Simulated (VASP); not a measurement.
# Mg3Ge2 in VASP: a series of runs

Mg3Ge2 is run at these levels: PBE; tasks: single point.

Everything below comes from runs of VASP 6.6.1. Logs are shortened: lines on timing, memory, paths and dates and some standing lists are left out, and cuts for length are marked.

## (1) The cell of the first run

The typed cell holds 5 atoms: a = 4.202 Å, b = 4.202 Å, c = 6.642 Å, α = 90.00°, β = 90.00°, γ = 60.00°.

## (2) Single point, PBE

File INCAR:

```
  PREC = Accurate
  ENCUT = 600
  EDIFF = 1E-6
  ISMEAR = 0
  SIGMA = 0.2846
  LREAL = F
  LASPH = T
  NELM = 120
  ALGO = Normal
  ISIF = 2
  LWAVE = F
  LCHARG = T
  GGA = PE
  LELF = T
  LVHAR = T
  NBANDS = 37
  ISYM = 0
  GGA_COMPAT = F
```

File KPOINTS:

```
Automatic mesh
0
Gamma
  5 5 3
  0.5 0.5 0.5
```

File POSCAR:

```
Mg3Ge2
1.0
    2.1009340000      3.6389200000      0.0000000000
   -2.1009340000      3.6389200000      0.0000000000
    0.0000000000      0.0000000000      6.6423140000
Mg Ge
3 2
Direct
    0.0000000000      0.0000000000      0.0000000000
    0.3333000000      0.3334000000      0.6300000000
    0.6667000000      0.6666000000      0.3700000000
    0.3333000000      0.3334000000      0.2350000000
    0.6667000000      0.6666000000      0.7650000000
```

Potentials or basis: VASP PAW PBE potentials, release 64 (Mg_sv, Ge_d).

Command:

```sh
cat potpaw_PBE.64/Mg_sv/POTCAR potpaw_PBE.64/Ge_d/POTCAR > POTCAR
mpirun -np 1 vasp_std > vasp.out
```

OUTCAR:

```text
PREC = Accurate
   ENCUT = 600
   EDIFF = 1E-6
   ISMEAR = 0
   LREAL = F
   LASPH = T
   NELM = 120
   ISIF = 2
   GGA = PE
   ISYM = 0

 ion  position               nearest neighbor table
   1  0.000  0.000  0.000-
   2  0.333  0.333  0.630-   5 2.59   5 2.59   5 2.59
   3  0.667  0.667  0.370-   4 2.59   4 2.59   4 2.59
   4  0.333  0.333  0.235-   3 2.59   3 2.59   3 2.59
   5  0.667  0.667  0.765-   2 2.59   2 2.59   2 2.59

IMPORTANT INFORMATION: All symmetrisations will be switched off!
NOSYMM: (Re-)initialisation of all symmetry stuff for point group C_1.

----------------------------------------------------------------------------------------

                                     Primitive cell

  volume of cell :     101.5627

  direct lattice vectors                    reciprocal lattice vectors
     2.100934000  3.638920000  0.000000000     0.237989389  0.137403405  0.000000000
    -2.100934000  3.638920000  0.000000000    -0.237989389  0.137403405  0.000000000
     0.000000000  0.000000000  6.642314000     0.000000000  0.000000000  0.150549944

  length of vectors
     4.201864162  4.201864162  6.642314000     0.274806560  0.274806560  0.150549944

  position of ions in fractional coordinates (direct lattice)
     0.000000000  0.000000000  0.000000000
     0.333300000  0.333400000  0.630000000
     0.666700000  0.666600000  0.370000000
     0.333300000  0.333400000  0.235000000
     0.666700000  0.666600000  0.765000000

  ion indices of the primitive-cell ions
   primitive index   ion index
                 1           1
                 2           2
                 3           3
                 4           4
                 5           5

----------------------------------------------------------------------------------------

 KPOINTS: Automatic mesh

Automatic generation of k-mesh.
 Grid dimensions read from file:
 generate k-points for:    5    5    3

 Generating k-lattice:

  Cartesian coordinates                     Fractional coordinates (reciprocal lattice)
     0.047597878  0.027480681  0.000000000     0.200000000  0.000000000  0.000000000
    -0.047597878  0.027480681  0.000000000     0.000000000  0.200000000  0.000000000
     0.000000000  0.000000000  0.050183315     0.000000000  0.000000000  0.333333333

  Length of vectors
     0.054961312  0.054961312  0.050183315
[... 53 lines left out ...]
   NELM   =    120;   NELMIN=  2; NELMDL= -5     # of ELM steps
   EDIFF  = 0.1E-05   stopping-criterion for ELM
   LREAL  =      F    real-space projection
   EDIFFG = 0.1E-04   stopping-criterion for IOM
   NSW    =      0    number of steps for IOM
   IBRION =     -1    ionic relax: 0-MD 1-quasi-New 2-CG
   NFREE  =      0    steps in history (QN), initial steepest desc. (CG)
   ISIF   =      2    stress and relaxation
   ISYM   =      0    0-nonsym 1-usesym 2-fastsym
   POTIM  = 0.5000    time-step for ionic-motion
   TEBEG  =    0.0;   TEEND  =   0.0 temperature during run
   PSTRESS=    0.0 pullay stress
   NELECT =      58.0000    total number of electrons
   NUPDOWN=      -1.0000    fix difference up-down
   EMIN   =  10.00;   EMAX   =-10.00  energy-range for DOS
   EFERMI =   0.00;   METHOD = LEGACY
   ISMEAR =     0;   SIGMA  =   0.28  broadening in eV -4-tet -1-fermi 0-gaus
   EFERMI_NEDOS =   21; number of points for ismear=-14 and -15
   IALGO  =     38    algorithm
   IMIX   =      4    mixing-type and parameters
     AMIX     =   0.40;   BMIX     =  1.00
     AMIX_MAG =   1.60;   BMIX_MAG =  1.00
  volume/ion in A,a.u.               =      20.31       137.08
  Fermi-wavevector in a.u.,A,eV,Ry     =   1.358228  2.566679 25.099806  1.844784
  Thomas-Fermi vector in A             =   2.485079
   LORBIT       =      0    0 simple, 1 ext, 2 COOP (PROOUT), +10 PAW based schemes
   GGA     = PE    functional components
   LHFCALC =     F    Hartree Fock is set to
   AEXX    =    0.0000 exact exchange contribution
   IVDW    =     0    specifies the selected vdW correction
   LEPSILON=     F    determine dielectric tensor
   LRPA    =     F    only Hartree local field effects (RPA)
 non-spin polarized calculation
 Gauss-broadening in eV      SIGMA  =   0.28
  energy-cutoff  :      600.00
  volume of cell :      101.56
 maximum number of plane-waves:      3409
 NGX is ok and might be reduce to    36
   NGX = 17   NGY = 17   NGZ = 27

 number of electron      57.9999947 magnetization

 Free energy of the ion-electron system (eV)
  ---------------------------------------------------
  ext. energy  EPLUGINS =         0.00000000
  ---------------------------------------------------
  free energy    TOTEN  =       -13.47646934 eV

  energy without entropy =      -13.33352159  energy(sigma->0) =      -13.40499547

 E-fermi :   3.4783     XC(G=0):  -9.6986

 val. band max:        3.4775821872   @ k =   0.0000   0.1000   0.5000
 cond. band min:       3.4850325466   @ k =   0.0000  -0.1000   0.1667
 fundamental gap:      0.0074503593
 Fermi energy:         3.4782596133

 k-point     1 :       0.1000    0.1000    0.1667
  band No.  band energies     occupation
      1     -72.2607      2.00000
      2     -71.7364      2.00000
      3     -71.7325      2.00000
      4     -39.0263      2.00000
      5     -39.0243      2.00000
      6     -39.0243      2.00000
[... 949 lines left out ...]
     36      10.5926      0.00000
     37      11.7350      0.00000

 [... further k-points ...]

------------------------ aborting loop because EDIFF is reached ----------------------------------------

  FORCE on cell =-STRESS in cart. coord.  units (eV):
  Direction    XX          YY          ZZ          XY          YZ          ZX
  --------------------------------------------------------------------------------------
  -------------------------------------------------------------------------------------
  Total        4.4517013      4.4590398      3.5372269      0.0062750      0.0012125     -0.0021381
  in kB       70.2267029     70.3424710     55.8006404      0.0989900      0.0191270     -0.0337284
  external PRESSURE =      65.4566048 kB  Pullay stress =       0.0000000 kB

 VOLUME and BASIS-vectors are now :
 -----------------------------------------------------------------------------
  energy-cutoff  :      600.00
  volume of cell :      101.56
      direct lattice vectors                 reciprocal lattice vectors
     2.100934000  3.638920000  0.000000000     0.237989389  0.137403405  0.000000000
    -2.100934000  3.638920000  0.000000000    -0.237989389  0.137403405  0.000000000
     0.000000000  0.000000000  6.642314000     0.000000000  0.000000000  0.150549944

 POSITION                                       TOTAL-FORCE (eV/Angst)
 -----------------------------------------------------------------------------------
      0.00000      0.00000      0.00000         0.000001     -0.000001     -0.000021
     -0.00021      2.42607      4.18466         0.002497     -0.001472      0.558607
      0.00021      4.85177      2.45766        -0.002497      0.001471     -0.558543
     -0.00021      2.42607      1.56094         0.002343     -0.001365     -1.083079
      0.00021      4.85177      5.08137        -0.002344      0.001368      1.083036
 -----------------------------------------------------------------------------------
    total drift:                               -0.000002      0.000002     -0.000025

  FREE ENERGIE OF THE ION-ELECTRON SYSTEM (eV)
  ---------------------------------------------------
  free  energy   TOTEN  =       -13.4764693382 eV

  energy  without entropy=      -13.3335215927  energy(sigma->0) =      -13.40499547
```

OSZICAR:

```text
N       E                     dE             d eps       ncg     rms          rms(c)
DAV:   1     0.752564594470E+03    0.75256E+03   -0.35697E+04 10663   0.364E+03
DAV:   2     0.982688254435E+02   -0.65430E+03   -0.64220E+03  8436   0.945E+02
DAV:   3     0.408141636541E+00   -0.97861E+02   -0.96724E+02 11113   0.228E+02
DAV:   4    -0.121075187092E+02   -0.12516E+02   -0.12314E+02 12590   0.664E+01
DAV:   5    -0.138428021285E+02   -0.17353E+01   -0.17345E+01 12305   0.178E+01    0.649E+00
DAV:   6    -0.135659695219E+02    0.27683E+00   -0.54048E-01 11629   0.410E+00    0.341E+00
DAV:   7    -0.134749912843E+02    0.90978E-01   -0.29159E-01 11344   0.272E+00    0.455E-01
DAV:   8    -0.134762399896E+02   -0.12487E-02   -0.40873E-02 10416   0.134E+00    0.214E-01
DAV:   9    -0.134764100550E+02   -0.17007E-03   -0.15548E-03 11445   0.285E-01    0.964E-02
DAV:  10    -0.134764675499E+02   -0.57495E-04   -0.17038E-04 10865   0.121E-01    0.192E-02
DAV:  11    -0.134764699152E+02   -0.23654E-05   -0.19322E-05 11503   0.323E-02    0.100E-02
DAV:  12    -0.134764693382E+02    0.57703E-06   -0.21464E-06  8036   0.182E-02
   1 F= -.13476469E+02 E0= -.13404995E+02  d E =-.142948E+00
```

Wall time 3.8 min (1 thread of Intel Xeon 6975P-C (Granite Rapids), shared host); peak memory 0.54 GiB.

Results:

```yaml
Free_energy: -13.4765 eV
Pressure: 6.5 GPa
Largest_force: 1.083 eV/Å
Band_gap_on_the_k_mesh: zero (bands 29 and 30 overlap by 1.81 eV)
```

Forces in eV/Å, atoms in the order of the input:
```
Mg   0.000  0.000  0.000
Mg   0.002 -0.001  0.559
Mg  -0.002  0.001 -0.559
Ge   0.002 -0.001 -1.083
Ge  -0.002  0.001  1.083
```

Levels at points of the mesh, in eV from the Fermi level:
```csv
k point,band 27,band 28,band 29,band 30,band 31,band 32
"(0.50, 0.50, 0.50)",-0.62,-0.61,-0.45,-0.44,2.15,2.32
"(0.00, 0.50, 0.50)",-0.62,-0.61,-0.45,-0.45,2.15,2.32
"(0.50, 0.00, 0.50)",-0.62,-0.61,-0.45,-0.44,2.15,2.32
```

Caveat: the cutoff is under 1.25 times the usual one of these potentials, so pressure, stress and relaxed cells hold a basis-set (Pulay) error; the cell stands under pressure; forces of over 1 eV/Å act on the atoms, so gaps and moduli don't describe the material at rest.

## (3) Single point, PBE

INCAR, as its differences from that of step 2:

```diff
@@ -1,3 +1,3 @@
   PREC = Accurate
-  ENCUT = 600
+  ENCUT = 750
   EDIFF = 1E-6
```

KPOINTS is that of step 2.

POSCAR is that of step 2.

Potentials or basis: VASP PAW PBE potentials, release 64 (Mg_sv, Ge_d).

Command:

```sh
cat potpaw_PBE.64/Mg_sv/POTCAR potpaw_PBE.64/Ge_d/POTCAR > POTCAR
mpirun -np 1 vasp_std > vasp.out
```

Run time: 6.1 min. Hardware: 1 thread of Intel Xeon 6975P-C (Granite Rapids), shared host; peak memory 0.71 GiB.

Results (log left out):

```
Free energy            : -13.4409 eV
Pressure               : 6.2 GPa
Largest force          : 1.080 eV/Å
Band gap on the k mesh : zero (bands 29 and 30 overlap by 1.81 eV)
```

Forces on the atoms (eV/Å):
```
Mg   0.000  0.000  0.000
Mg   0.002 -0.001  0.556
Mg  -0.002  0.001 -0.556
Ge   0.002 -0.001 -1.080
Ge  -0.002  0.001  1.080
```

Stress tensor (GPa, compression positive):
```
6.71 0.01 0.00
0.01 6.72 0.00
0.00 0.00 5.28
```

Levels at points of the mesh, in eV from the Fermi level:
| k point | band 26 | band 27 | band 28 | band 29 | band 30 | band 31 | band 32 | band 33 |
| --- | --- | --- | --- | --- | --- | --- | --- | --- |
| (0.50, 0.50, 0.50) | -4.14 | -0.62 | -0.61 | -0.45 | -0.44 | 2.14 | 2.32 | 3.35 |
| (0.00, 0.50, 0.50) | -4.14 | -0.62 | -0.61 | -0.45 | -0.44 | 2.14 | 2.32 | 3.36 |
| (0.50, 0.00, 0.50) | -4.14 | -0.62 | -0.61 | -0.45 | -0.44 | 2.14 | 2.32 | 3.35 |

Caveat: the cell stands under pressure; forces of over 1 eV/Å act on the atoms, so gaps and moduli don't describe the material at rest.

[end of part 1 of 2]

The «fundamental gap» in VASP's log is the distance between the sampled levels on either side of the Fermi energy, which even a metal has on a finite mesh.

A closer look at the VASP input:

A setting needs another look in one of the VASP runs behind these results (Mg3Ge2, PBE, 5×5×3 mesh, Mg_sv Ge_d). ENCUT = 600 eV leaves little margin over the default cutoff (ENMAX) of the Mg_sv potential. An incomplete basis shows most in the stress, where it acts as a false pressure (Pulay stress), and so also in a relaxed cell. The usual choice for stresses is about 1.3 times the largest ENMAX.

The run was repeated with this line in the INCAR, all else as before:

```
ENCUT = 650
```

|  | first run | second run |
| --- | --- | --- |
| pressure (GPa) | 6.55 | 6.30 |
| largest force on an atom (eV/Å) | 1.083 | 1.081 |

With the change the pressure falls by 0.25 GPa. As far as this setting goes, the second run's values are the better ones. The other settings and the input cell are as before, and weren't tested.

Both runs used VASP 6.6.1, the later one in a build with local bug fixes that don't change this comparison. The second took 6.4 min on one core of an Intel Xeon Platinum 8375C, on a shared host.
